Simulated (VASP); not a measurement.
# SiC (F-43m) in VASP: notebook, part 2 of 2

VASP 6.6.1. Earlier steps stand in the parts before.

## Step 5: Single point, PBEsol

File INCAR:

```
ALGO = Normal
EDIFF = 1E-6
ENCUT = 520
GGA = PS
ISIF = 2
ISMEAR = 0
LASPH = T
LCHARG = F
LREAL = F
LWAVE = F
NBANDS = 11
NELM = 80
PREC = Accurate
SIGMA = 0.02
```

File KPOINTS:

```
k-points
0
Gamma
  10 10 10
```

File POSCAR:

```
SiC
1.0
    0.0000000000      2.1769966200      2.1769966200
    2.1769966200      0.0000000000      2.1769966200
    2.1769966200      2.1769966200      0.0000000000
Si C
1 1
Direct
    0.7500000000      0.7500000000      0.7500000000
    0.0000000000      0.0000000000      0.0000000000
```

Potentials or basis: VASP PAW PBE potentials, release 64 (Si, C).

On the command line:

```sh
$ cat potpaw_PBE.64/Si/POTCAR potpaw_PBE.64/C/POTCAR > POTCAR
$ mpirun -np 1 vasp_std > vasp.out
```

OUTCAR:

```text
EDIFF = 1E-6
   ENCUT = 520
   GGA = PS
   ISIF = 2
   ISMEAR = 0
   LASPH = T
   LREAL = F
   NELM = 80
   PREC = Accurate

 ion  position               nearest neighbor table
   1  0.750  0.750  0.750-   2 1.89   2 1.89   2 1.89   2 1.89
   2  0.000  0.000  0.000-   1 1.89   1 1.89   1 1.89   1 1.89

  LATTYP: Found a face centered cubic cell.
 ALAT       =     4.3539932400

  Lattice vectors:

 A1 = (   0.0000000000,   2.1769966200,   2.1769966200)
 A2 = (   2.1769966200,   0.0000000000,   2.1769966200)
 A3 = (   2.1769966200,   2.1769966200,   0.0000000000)

Analysis of symmetry for initial positions (statically):
=====================================================================
 Subroutine PRICEL returns:
 Original cell was already a primitive cell.

 Routine SETGRP: Setting up the symmetry group for a
 face centered cubic supercell.

 Subroutine GETGRP returns: Found 24 space group operations
 (whereof 24 operations were pure point group operations)
 out of a pool of 48 trial point group operations.

The static configuration has the point symmetry T_d .

Analysis of symmetry for dynamics (positions and initial velocities):
=====================================================================
 Subroutine PRICEL returns:
 Original cell was already a primitive cell.

 Routine SETGRP: Setting up the symmetry group for a
 face centered cubic supercell.

 Subroutine GETGRP returns: Found 24 space group operations
 (whereof 24 operations were pure point group operations)
 out of a pool of 48 trial point group operations.

The dynamic configuration has the point symmetry T_d .

 Subroutine INISYM returns: Found 24 space group operations
 (whereof 24 operations are pure point group operations),
 and found     1 'primitive' translations

----------------------------------------------------------------------------------------

                                     Primitive cell

  volume of cell :      20.6349
[... 116 lines left out ...]
   AEXX    =    0.0000 exact exchange contribution
   IVDW    =     0    specifies the selected vdW correction
   LEPSILON=     F    determine dielectric tensor
   LRPA    =     F    only Hartree local field effects (RPA)
 non-spin polarized calculation
 Gauss-broadening in eV      SIGMA  =   0.02
  energy-cutoff  :      520.00
  volume of cell :       20.63
 maximum number of plane-waves:       568
   NGX = 11   NGY = 11   NGZ = 11

 number of electron       8.0000001 magnetization

 Free energy of the ion-electron system (eV)
  ---------------------------------------------------
  ext. energy  EPLUGINS =         0.00000000
  ---------------------------------------------------
  free energy    TOTEN  =       -15.91480052 eV

  energy without entropy =      -15.91480052  energy(sigma->0) =      -15.91480052

 E-fermi :   8.2156     XC(G=0): -11.5168

 val. band max:        8.0876135752   @ k =   0.0000   0.0000   0.0000
 cond. band min:       9.3188569253   @ k =   0.5000   0.5000   0.0000
 fundamental gap:      1.2312433501
 Fermi energy:         8.2155730772

 k-point     1 :       0.0000    0.0000    0.0000
  band No.  band energies     occupation
      1      -7.3583      2.00000
      2       8.0876      2.00000
      3       8.0876      2.00000
      4       8.0876      2.00000
      5      14.3069      0.00000
      6      15.3491      0.00000
      7      15.3491      0.00000
      8      15.3491      0.00000
      9      22.5600      0.00000
     10      22.5600      0.00000
     11      24.3927      0.00000
[... 309 lines left out ...]
 k-point    24 :       0.4000    0.3000    0.0000
  band No.  band energies     occupation
      1      -4.1913      2.00000
      2       2.4983      2.00000
      3       4.8980      2.00000
      4       5.4370      2.00000
      5      10.8460      0.00000
      6      13.6106      0.00000
      7      19.6704      0.00000
      8      19.9764      0.00000
      9      21.7981      0.00000
     10      26.1268      0.00000
     11      29.2989      0.00000

 [... further k-points ...]

------------------------ aborting loop because EDIFF is reached ----------------------------------------

  FORCE on cell =-STRESS in cart. coord.  units (eV):
  Direction    XX          YY          ZZ          XY          YZ          ZX
  --------------------------------------------------------------------------------------
  -------------------------------------------------------------------------------------
  Total        0.1017345      0.1017345      0.1017345     -0.0000000      0.0000000      0.0000000
  in kB        7.8990637      7.8990637      7.8990637     -0.0000000      0.0000000      0.0000000
  external PRESSURE =       7.8990637 kB  Pullay stress =       0.0000000 kB

 VOLUME and BASIS-vectors are now :
 -----------------------------------------------------------------------------
  energy-cutoff  :      520.00
  volume of cell :       20.63
      direct lattice vectors                 reciprocal lattice vectors
     0.000000000  2.176996620  2.176996620    -0.229674220  0.229674220  0.229674220
     2.176996620  0.000000000  2.176996620     0.229674220 -0.229674220  0.229674220
     2.176996620  2.176996620  0.000000000     0.229674220  0.229674220 -0.229674220

 POSITION                                       TOTAL-FORCE (eV/Angst)
 -----------------------------------------------------------------------------------
      3.26549      3.26549      3.26549         0.000000      0.000000      0.000000
      0.00000      0.00000      0.00000        -0.000000     -0.000000     -0.000000
 -----------------------------------------------------------------------------------
    total drift:                                0.000000      0.000000      0.000000

  FREE ENERGIE OF THE ION-ELECTRON SYSTEM (eV)
  ---------------------------------------------------
  free  energy   TOTEN  =       -15.9148005157 eV

  energy  without entropy=      -15.9148005157  energy(sigma->0) =      -15.91480052
```

stdout:

```text
POSCAR found type information on POSCAR SiC
 POSCAR found :  2 types and       2 ions
 scaLAPACK will be used
 -----------------------------------------------------------------------------
|                                                                             |
|                                                                             |
|     You enforced a specific xc type in the INCAR file but a different [...] |
|     I HOPE YOU KNOW WHAT YOU ARE DOING!                                     |
|                                                                             |
 -----------------------------------------------------------------------------

 LDA part: xc-table for (Slater+PW92), standard interpolation
 POSCAR, INCAR and KPOINTS ok, starting setup
 FFT: planning ... GRIDC
 FFT: planning ... GRID_SOFT
 FFT: planning ... GRID
 WAVECAR not read
 entering main loop
```

Run time: 9.4 s. Hardware: 1 thread of AMD EPYC 7R13 (Zen 3), shared host; peak memory 0.11 GiB.

What came out:

```
Free energy            : -15.9148 eV
Pressure               : 0.8 GPa
Band gap on the k mesh : 1.23 eV, indirect (least direct gap 4.45 eV)
```

Caveat: the PAW data sets were made with another functional, which shifts forces and pressure a little.

## Step 6: Overview

| task | level | cell | k mesh | cutoff (eV) | mesh quality | gap on the mesh (eV) | pressure (GPa) | relaxed volume (Å³/atom) |
| --- | --- | --- | --- | --- | --- | --- | --- | --- |
| relaxation of cell and atoms | PBE+D3(BJ) | relaxed | 10 × 10 × 10 | 600 | not flagged | 1.35 | 0.0 | 10.27 |
| relaxation of cell and atoms | PBEsol | relaxed | 4 × 4 × 4 | 600 | coarse | 1.18 | 0.0 | 10.37 |
| single point | PBEsol | as given | 10 × 10 × 10 | 520 | not flagged | 1.23 | 0.8 | - |

Alike in all rows: potentials or basis VASP PAW PBE potentials, release 64 (Si, C); no spin polarisation; smearing gaussian 0.02 eV.

Caveats: some runs use coarse meshes; the PAW data sets were made with another functional, which shifts forces and pressure a little (some runs).

Absolute energies hang on the potentials; compare differences alone.

## Step 7: How close it comes

Step 5. Against the measured gap of SiC, 2.4 eV (indirect; quoted in “Insight into the structural, elastic and electronic properties of a new orthorhombic 6O-SiC polytype”, 2020, pmc:7200658), the calculated 1.23 eV is off by -1.17 eV. The value is that of PBEsol on a finite k mesh, which can miss the band edges, without temperature or zero-point motion. Semilocal functionals fall short of measured gaps as a rule. The cell is a database's relaxed one, not the measured one, which moves gaps too.
